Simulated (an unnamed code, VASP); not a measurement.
# V: VASP beside the unnamed code, part 2 of 3

Wanted: the spread between two codes on one cell, functional and k mesh. The cell is taken from a series of runs on this material, whose earlier steps may have relaxed, scaled, displaced or heated it; both programs get it as it stands.

VASP 6.6.1 and the unnamed code.

So far: Starting point; the unnamed code: zone-centre phonons, PBE.

### Step 3. VASP: zone-centre phonons, PBE

Level of this step: PBE, no spin polarisation; plane waves and PAW (V_sv) (VASP).

The same cell, functional, mesh and smearing now go to VASP, with its own data sets.

Lines of VASP's logs that name or quote its potential files are left out.

INCAR

```
SYSTEM = V
PREC = Accurate
ENCUT = 500
EDIFF = 1E-08
NELM = 120
ISMEAR = 1
SIGMA = 0.2
LREAL = .FALSE.
ALGO = Normal
GGA = PE
NBANDS = 40
LASPH = .TRUE.
LORBIT = 11
LWAVE = .FALSE.
LCHARG = .FALSE.
ISIF = 2
LDIPOL = .TRUE.
IDIPOL = 3
DIPOL = 0.5 0.5 0.265
LVHAR = .TRUE.
IBRION = 8
GGA_COMPAT = .FALSE.
NELMDL = -8
KPAR = 2
```

POSCAR

```
V
1.0
    2.9637090564      0.0000000000      0.0000000000
    0.0000000000      2.9637090564      0.0000000000
    0.0000000000      0.0000000000     35.8799660800
V
5
Direct
    0.0000000000      0.0000000000      0.1860060095
    0.5000000000      0.5000000000      0.2226029567
    0.0000000000      0.0000000000      0.2653291249
    0.5000000000      0.5000000000      0.3080552931
    0.0000000000      0.0000000000      0.3446522403
```

KPOINTS

```
Automatic mesh
0
Gamma
12 12 1
0 0 0
```

Potentials, in the order of the species: V_sv (PBE family, release 64).

Started as:

```bash
$ mpirun -np 2 vasp_std
```

Output:

```text
[banner, memory and clock lines left out]
running    2 mpi-ranks, on    1 nodes
 distrk:  each k-point on    1 cores,    2 groups
 distr:  one band on    1 cores,    1 groups

 POSCAR found type information on POSCAR V
 POSCAR found :  1 types and       5 ions
 LDA part: xc-table for (Slater+PW92), standard interpolation
 POSCAR, INCAR and KPOINTS ok, starting setup
 FFT: planning ... GRIDC
 FFT: planning ... GRID_SOFT
 FFT: planning ... GRID
 WAVECAR not read
 entering main loop
       N       E                     dE             d eps       ncg     rms          rms(c)
DAV:   1     0.740668363314E+03    0.74067E+03   -0.40656E+04  3248   0.136E+03
DAV:   2    -0.210536377042E+02   -0.76172E+03   -0.74657E+03  2344   0.480E+02
DAV:   3    -0.519615268630E+02   -0.30908E+02   -0.29705E+02  3120   0.105E+02
DAV:   4    -0.526755936591E+02   -0.71407E+00   -0.70501E+00  2912   0.147E+01
DAV:   5    -0.526992490251E+02   -0.23655E-01   -0.23626E-01  3040   0.233E+00
DAV:   6    -0.526998233495E+02   -0.57432E-03   -0.57322E-03  3088   0.399E-01
DAV:   7    -0.526998513078E+02   -0.27958E-04   -0.27950E-04  3072   0.573E-02
DAV:   8    -0.526998525328E+02   -0.12250E-05   -0.12244E-05  3096   0.111E-02    0.413E+01
DAV:   9    -0.857325099724E+02   -0.33033E+02   -0.29559E+02  3240   0.909E+01    0.623E+01
DAV:  10    -0.675792822588E+02    0.18153E+02   -0.72698E+02  3384   0.102E+02    0.389E+01
DAV:  11    -0.471826666513E+02    0.20397E+02   -0.13630E+02  3128   0.635E+01    0.213E+01
DAV:  12    -0.447089488164E+02    0.24737E+01   -0.19628E+01  3064   0.244E+01    0.160E+01
DAV:  13    -0.434504584234E+02    0.12585E+01   -0.27426E+00  2952   0.954E+00    0.104E+01
DAV:  14    -0.427681837736E+02    0.68227E+00   -0.87995E-01  2864   0.653E+00    0.613E+00
[...]
DAV:  32    -0.423075905810E+02   -0.95793E-06   -0.29248E-08  1912   0.782E-04    0.251E-04
DAV:  33    -0.423075914198E+02   -0.83882E-06   -0.17074E-08  1736   0.775E-04    0.283E-04
DAV:  34    -0.423075916323E+02   -0.21248E-06   -0.45520E-09  1720   0.439E-04    0.886E-05
DAV:  35    -0.423075917576E+02   -0.12538E-06   -0.19411E-09  1616   0.277E-04    0.966E-05
DAV:  36    -0.423075918191E+02   -0.61489E-07   -0.47502E-10  1592   0.128E-04    0.920E-05
DAV:  37    -0.423075918362E+02   -0.17095E-07    0.25129E-11  1512   0.171E-04    0.204E-05
DAV:  38    -0.423075918603E+02   -0.24125E-07    0.21605E-10  1536   0.771E-05    0.488E-05
DAV:  39    -0.423075918632E+02   -0.28977E-08    0.41879E-10  1472   0.891E-05
   1 F= -.42307592E+02 E0= -.42311481E+02  d E =0.116686E-01
 Linear response reoptimize wavefunctions to high precision
DAV:   1    -0.423075918684E+02   -0.51168E-08    0.53127E-10  1504   0.308E-05
DAV:   2    -0.423075918685E+02   -0.16007E-09    0.55645E-10  1456   0.157E-05
DAV:   3    -0.423075918683E+02    0.20373E-09    0.56845E-10  1480   0.875E-06
 Linear response DOF=           6
 Linear response progress:
  Degree of freedom:   1/  6
       N       E                     dE             d eps       ncg     rms          rms(c)
RMM:   1    -0.107901030875E+01   -0.10790E+01   -0.18545E+01  4019   0.623E+01
RMM:   2    -0.953612410093E+00    0.12540E+00   -0.29005E-01  5266   0.352E+00    0.180E-01
RMM:   3    -0.957689934132E+00   -0.40775E-02   -0.32543E-02  6626   0.101E+00    0.878E-02
RMM:   4    -0.958399258393E+00   -0.70932E-03   -0.30636E-03  7050   0.282E-01    0.334E-01
[...]
RMM:  24    -0.967050851247E+00    0.11003E-07   -0.12023E-07  7011   0.107E-04    0.541E-06
RMM:  25    -0.967050774883E+00    0.76364E-07   -0.19309E-07  7493   0.107E-04    0.524E-06
RMM:  26    -0.967050803447E+00   -0.28563E-07   -0.32090E-08  6712   0.964E-05    0.283E-06
RMM:  27    -0.967050796654E+00    0.67927E-08   -0.12347E-07  7533   0.896E-05    0.319E-06
RMM:  28    -0.967050793023E+00    0.36315E-08    0.21673E-08  6419   0.855E-05    0.377E-06
 first order change of Fermi-energy   0.25728E-02
 force on displaced ion       2 direction 1 :  -7.717   0.000   0.020
 Linear response progress:
  Degree of freedom:   4/  6
       N       E                     dE             d eps       ncg     rms          rms(c)
RMM:   1    -0.162979232947E+01   -0.16298E+01   -0.15730E+01  2828   0.631E+01
RMM:   2    -0.149063591169E+01    0.13916E+00   -0.71198E-01  3400   0.605E+00    0.452E+00
RMM:   3    -0.491691923555E+02   -0.47679E+02   -0.44675E+01  4857   0.199E+01    0.623E+01
RMM:   4    -0.159957966017E+01    0.47570E+02   -0.34521E+01  4478   0.180E+01    0.363E+00
RMM:   5    -0.115902723049E+01    0.44055E+00   -0.51133E-01  3591   0.353E+00    0.248E+00
RMM:   6    -0.111142486554E+01    0.47602E-01   -0.28960E-01  4004   0.200E+00    0.957E-01
RMM:   7    -0.110764390876E+01    0.37810E-02   -0.12423E-01  3962   0.114E+00    0.608E-01
RMM:   8    -0.111013013328E+01   -0.24862E-02   -0.41670E-02  4226   0.491E-01    0.542E-01
RMM:   9    -0.110784463934E+01    0.22855E-02   -0.74859E-03  3665   0.344E-01    0.328E-01
RMM:  10    -0.110713997651E+01    0.70466E-03   -0.35913E-03  3576   0.272E-01    0.120E-01
RMM:  11    -0.110749318589E+01   -0.35321E-03   -0.14129E-03  3795   0.156E-01    0.148E-01
RMM:  12    -0.110744695344E+01    0.46232E-04   -0.24495E-04  3607   0.879E-02    0.952E-02
RMM:  13    -0.110739721752E+01    0.49736E-04   -0.17370E-04  4283   0.406E-02    0.315E-02
RMM:  14    -0.110739551077E+01    0.17068E-05   -0.38355E-05  3887   0.206E-02    0.213E-02
[...]
RMM:  28    -0.110755685937E+01    0.58036E-06   -0.75676E-08  4044   0.258E-04    0.517E-05
RMM:  29    -0.110755641597E+01    0.44339E-06    0.40914E-08  4603   0.216E-04    0.315E-05
RMM:  30    -0.110755625216E+01    0.16382E-06    0.11010E-07  4190   0.189E-04    0.987E-06
RMM:  31    -0.110755615526E+01    0.96894E-07   -0.85624E-11  4748   0.171E-04    0.815E-06
RMM:  32    -0.110755609690E+01    0.58356E-07   -0.11965E-07  4232   0.159E-04    0.922E-06
RMM:  33    -0.110755603768E+01    0.59226E-07    0.12356E-07  4283   0.155E-04    0.599E-06
RMM:  34    -0.110755604997E+01   -0.12295E-07   -0.23257E-08  4228   0.145E-04    0.685E-06
RMM:  35    -0.110755605627E+01   -0.62968E-08   -0.10394E-08  3907   0.141E-04    0.648E-06
 first order change of Fermi-energy  -0.18776E+00
 force on displaced ion       2 direction 3 :  -0.000   0.000  -9.056
 Linear response progress:
  Degree of freedom:   5/  6
       N       E                     dE             d eps       ncg     rms          rms(c)
RMM:   1    -0.109088469655E+01   -0.10909E+01   -0.19089E+01  4282   0.537E+01
RMM:   2    -0.964473094828E+00    0.12641E+00   -0.29617E-01  5487   0.275E+00    0.188E-01
RMM:   3    -0.968359891993E+00   -0.38868E-02   -0.33344E-02  6287   0.807E-01    0.814E-02
RMM:   4    -0.967444244842E+00    0.91565E-03   -0.23716E-03  6928   0.216E-01    0.535E-02
RMM:   5    -0.967326318841E+00    0.11793E-03   -0.75548E-04  5711   0.122E-01    0.139E-01
RMM:   6    -0.966697449205E+00    0.62887E-03   -0.23952E-04  5580   0.856E-02    0.192E-02
RMM:   7    -0.966636147434E+00    0.61302E-04   -0.11915E-04  6114   0.396E-02    0.188E-02
RMM:   8    -0.966548775547E+00    0.87372E-04   -0.40346E-05  6232   0.242E-02    0.126E-02
RMM:   9    -0.966524386199E+00    0.24389E-04   -0.22719E-05  6690   0.119E-02    0.675E-03
RMM:  10    -0.966520715260E+00    0.36709E-05   -0.11124E-05  6538   0.553E-03    0.208E-03
RMM:  11    -0.966521920257E+00   -0.12050E-05   -0.10225E-05  7026   0.281E-03    0.148E-03
RMM:  12    -0.966523330103E+00   -0.14098E-05   -0.85212E-06  6553   0.195E-03    0.438E-04
RMM:  13    -0.966522220837E+00    0.11093E-05   -0.70236E-06  7486   0.119E-03    0.282E-04
RMM:  14    -0.966519815900E+00    0.24049E-05   -0.58112E-06  6543   0.769E-04    0.186E-04
RMM:  15    -0.966519156295E+00    0.65960E-06   -0.48435E-06  6745   0.518E-04    0.110E-04
RMM:  16    -0.966517329280E+00    0.18270E-05   -0.30897E-06  6646   0.488E-04    0.697E-05
RMM:  17    -0.966517122778E+00    0.20650E-06   -0.17313E-06  7572   0.305E-04    0.663E-05
RMM:  18    -0.966517081356E+00    0.41422E-07   -0.16996E-06  6667   0.241E-04    0.316E-05
RMM:  19    -0.966517087680E+00   -0.63240E-08   -0.13186E-06  8108   0.189E-04    0.316E-05
RMM:  20    -0.966517660335E+00   -0.57266E-06   -0.10474E-06  7712   0.199E-04    0.483E-05
RMM:  21    -0.966517573516E+00    0.86819E-07   -0.83031E-07  7796   0.144E-04    0.521E-05
RMM:  22    -0.966517476366E+00    0.97151E-07   -0.63428E-07  7237   0.126E-04    0.532E-05
RMM:  23    -0.966517439725E+00    0.36641E-07   -0.58672E-07  7266   0.112E-04    0.559E-05
 first order change of Fermi-energy   0.28346E-02
 force on displaced ion       3 direction 1 :  -7.774   0.000   0.000
 Linear response progress:
  Degree of freedom:   6/  6
       N       E                     dE             d eps       ncg     rms          rms(c)
RMM:   1    -0.200860597142E+01   -0.20086E+01   -0.19791E+01  3681   0.546E+01
RMM:   2    -0.229067630433E+01   -0.28207E+00   -0.84747E+00  3308   0.632E+00    0.479E+00
RMM:   3    -0.534252020028E+02   -0.51135E+02   -0.53761E+01  4845   0.211E+01    0.651E+01
RMM:   4    -0.168893097785E+01    0.51736E+02   -0.39055E+01  4439   0.188E+01    0.324E+00
RMM:   5    -0.111021838469E+01    0.57871E+00   -0.45951E-01  3529   0.302E+00    0.552E-01
RMM:   6    -0.111765935121E+01   -0.74410E-02   -0.11887E-01  3958   0.106E+00    0.629E-01
RMM:   7    -0.111862018490E+01   -0.96083E-03   -0.21141E-02  4221   0.384E-01    0.675E-01
RMM:   8    -0.111725371595E+01    0.13665E-02   -0.53392E-03  3518   0.227E-01    0.504E-01
RMM:   9    -0.111655353168E+01    0.70018E-03   -0.35775E-03  3585   0.195E-01    0.391E-01
RMM:  10    -0.111731751235E+01   -0.76398E-03   -0.68488E-03  4107   0.317E-01    0.302E-01
RMM:  11    -0.111731555075E+01    0.19616E-05   -0.18154E-03  3491   0.140E-01    0.298E-01
RMM:  12    -0.111705508231E+01    0.26047E-03   -0.41108E-04  3401   0.804E-02    0.263E-01
RMM:  13    -0.111666132796E+01    0.39375E-03   -0.17373E-04  3542   0.592E-02    0.210E-01
RMM:  14    -0.111631955215E+01    0.34178E-03   -0.37030E-04  3993   0.693E-02    0.123E-01
[...]
RMM:  27    -0.111629357689E+01    0.14341E-05   -0.37234E-08  3663   0.427E-04    0.315E-04
RMM:  28    -0.111629299696E+01    0.57993E-06    0.14973E-07  3792   0.267E-04    0.132E-04
RMM:  29    -0.111629254993E+01    0.44703E-06   -0.12053E-07  4453   0.179E-04    0.743E-05
RMM:  30    -0.111629226891E+01    0.28102E-06    0.19693E-08  4105   0.137E-04    0.760E-05
RMM:  31    -0.111629221914E+01    0.49764E-07    0.11933E-07  3950   0.114E-04    0.416E-05
RMM:  32    -0.111629218504E+01    0.34106E-07   -0.41462E-09  4325   0.111E-04    0.465E-06
RMM:  33    -0.111629216281E+01    0.22229E-07    0.14009E-07  4443   0.836E-05    0.120E-05
RMM:  34    -0.111629215972E+01    0.30878E-08   -0.92905E-09  4261   0.738E-05    0.728E-06
 first order change of Fermi-energy   0.98325E-01
 force on displaced ion       3 direction 3 :   0.000  -0.000 -10.779
 Linear response finished
```

### Going back: the dipole correction in a response run

The input of VASP's phonon run in step 3 combines linear response (IBRION = 8) with the dipole correction (LDIPOL). VASP doesn't warn of that, but in this version the combination can spoil the modes that move atoms along the normal. The modes show it: a free slab can be moved in any direction at no cost, so three of them must be zero, yet only two lie within 10 cm⁻¹ of zero.

The rerun leaves the dipole correction out. Changes to INCAR:

```diff
-LDIPOL = .TRUE.
-IDIPOL = 3
-DIPOL = 0.5 0.5 0.265
-LVHAR = .TRUE.
-KPAR = 2
+KPAR = 8
```

KPAR shares the k points among the ranks. The runs of the test:

| run | LDIPOL |
| --- | --- |
| first run | on |
| rerun | off |
| finite displacements | on |

The modes in cm⁻¹, with imaginary ones negative and each column sorted, so that a row need not be the same vibration throughout:

| no. | first run | rerun | finite displacements |
| --- | --- | --- | --- |
| 1 | -89.5 | -0.1 | -0.1 |
| 2 | -0.2 | -0.1 | -0.1 |
| 3 | -0.2 | -0.1 | 0.0 |
| 4 | 57.5 | 57.4 | 54.7 |
| 5 | 57.5 | 57.4 | 54.7 |
| 6 | 111.0 | 111.0 | 110.0 |
| 7 | 111.0 | 111.0 | 110.0 |
| 8 | 148.5 | 149.2 | 149.0 |
| 9 | 217.6 | 217.6 | 215.8 |
| 10 | 217.6 | 217.6 | 215.8 |
| 11 | 259.2 | 246.8 | 246.4 |
| 12 | 290.9 | 290.9 | 290.5 |
| 13 | 290.9 | 290.9 | 290.5 |
| 14 | 291.8 | 291.7 | 291.4 |
| 15 | 296.7 | 293.6 | 293.6 |

Finite displacements (IBRION = 6) are an independent check, and do work with the dipole correction. Row by row, the rerun and that check differ by at most 2.7 cm⁻¹. The first run was on 2 MPI ranks of Intel Xeon Platinum 8488C (Sapphire Rapids), shared host. The new runs used another build of VASP 6.6.1, on 8 MPI ranks of AMD EPYC (Zen 4) in a virtual machine, shared host.

Row by row, the first run and the rerun differ most at no. 1 (-89.5 against -0.1 cm⁻¹) and no. 11 (259.2 against 246.8 cm⁻¹). The new values replace the first ones. The other numbers above are still those of the first settings.

[end of part 2 of 3]

[Lines on the potential files, build, host, timing and source positions are cut from VASP's logs without a mark.]

[Logs are printed without paths, hosts, clocks, repeated set-up lines and the standing remarks that a program may print on its own settings, such as how far it seeks lower states.]

[Hosts, paths, dates, database ids (printed as entryN), source tags and the programs' standing remarks are cut or masked in the printed files.]

[VASP runs that did not converge can be left out without a line of their own.]
